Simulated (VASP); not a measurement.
B5C:

```
B C
1.0
     4.20719    0.00000    0.00000
    -2.10359    3.64353    0.00000
     0.00000    0.00000    3.52013
B C
5 1
Direct
  0.33333 0.66667 0.00000
  0.66667 0.33333 0.00000
  0.50000 0.00000 0.50000
  0.50000 0.50000 0.50000
  0.00000 0.50000 0.50000
  0.00000 0.00000 0.00000
```

The cell was generated, and may not be a known phase.

```yaml
Program: VASP 6.6.1
Task: relaxation of cell and atoms
Functional: PBE
Potentials_or_basis: VASP PAW PBE potentials, release 64 (B, C)
Cutoff: 600 eV
k_mesh: 6 × 6 × 6
Occupations: gaussian, width 0.1 eV
Spin: no spin polarisation
```

At the start: pressure -36.1 GPa; volume 8.99 Å³/atom.

**Question.** How do energy, volume and symmetry change on relaxing?

**Answer.** Over 13 steps the energy falls by 421.7 meV/atom and the volume is 6.92 Å³/atom (-23.0 %); space group P6/mmm (No. 191, to 0.1 Å) before and after.

The path:
```tsv
step	energy change (eV)	largest force (eV/Å)	pressure (GPa)	volume (Å³)
1	0.0000	0.0000	-36.09	53.96
2	-2.1902	0.0000	2.10	39.61
3	-2.2057	0.0000	0.80	39.81
4	-2.2418	0.0000	1.48	39.89
5	-2.4077	0.0000	4.35	40.07
6	-2.2419	0.0000	13.19	40.11
7	-2.4797	0.0000	6.25	40.13
8	-2.4781	0.0000	8.30	40.15
9	-2.5008	0.0000	7.06	40.14
10	-2.5170	0.0000	4.43	40.77
11	-2.5178	0.0000	3.72	40.94
12	-2.5275	0.0000	1.83	41.24
13	-2.5304	0.0000	-0.04	41.54
```

Final structure:
```
B C
1.0
     4.09695    0.00000    0.00000
    -2.04848    3.54806    0.00000
     0.00000    0.00000    2.85738
B C
5 1
Cartesian
  0.0000 2.3654 2.8574
  2.0485 1.1827 0.0000
  2.0485 0.0000 1.4287
  1.0242 1.7740 1.4287
  -1.0242 1.7740 1.4287
  0.0000 0.0000 0.0000
```

Caveat: the volume moved by over 15 % at a fixed basis, so the end points are rough; the highest band isn't always empty, so the run may have too few bands.

The PBE cell relaxation behind this (6 atoms in its input) took 5 min (wall time) on one MPI rank of Intel Xeon 8259CL. Command: `mpirun -np 1 vasp_std > vasp.out`. The host was shared with other jobs.

A second look at the settings:

The output of the VASP run above holds a warning:

```
Your highest band is occupied at some k-points! Unless you are
performing a calculation for an insulator or semiconductor, without
unoccupied bands, you have included TOO FEW BANDS!! Please increase
the parameter NBANDS in file INCAR to ensure that the highest band
is unoccupied at all k-points. It is always recommended to include
a few unoccupied bands to accelerate the convergence of
molecular-dynamics runs (even for insulators or semiconductors),
since the presence of unoccupied bands improves wavefunction
prediction and helps to suppress 'band-crossings'.
```

With 13 bands the highest one wasn't always empty. A run without an empty band can't tell whether further states should be occupied, and if they should, its results are off.

So the calculation was run again with this line in the INCAR, and nothing else changed:

```
NBANDS = 19
```

The warning no longer appears.

|  | first run | second run |
| --- | --- | --- |
| energy per atom, σ → 0 (eV) | -5.2230 | -5.2254 |
| relaxed volume per atom (Å³) | 6.92 | 6.93 |
| relaxed length of the first cell vector (Å) | 4.097 | 4.099 |
| relaxed length of the third cell vector (Å) | 2.857 | 2.860 |

With the change the energy per atom falls by 0.0024 eV. As far as this setting goes, the second run's values are the better ones. But the second run ends far from its input cell, whose plane waves it kept, so it should be relaxed again from there. The other settings and the input cell are as before, and weren't tested.

Both runs used VASP 6.6.1, the later one in a build with local bug fixes that don't change this comparison. The second took 103 s on one core of an Intel Xeon 6975P-C, on a shared host.
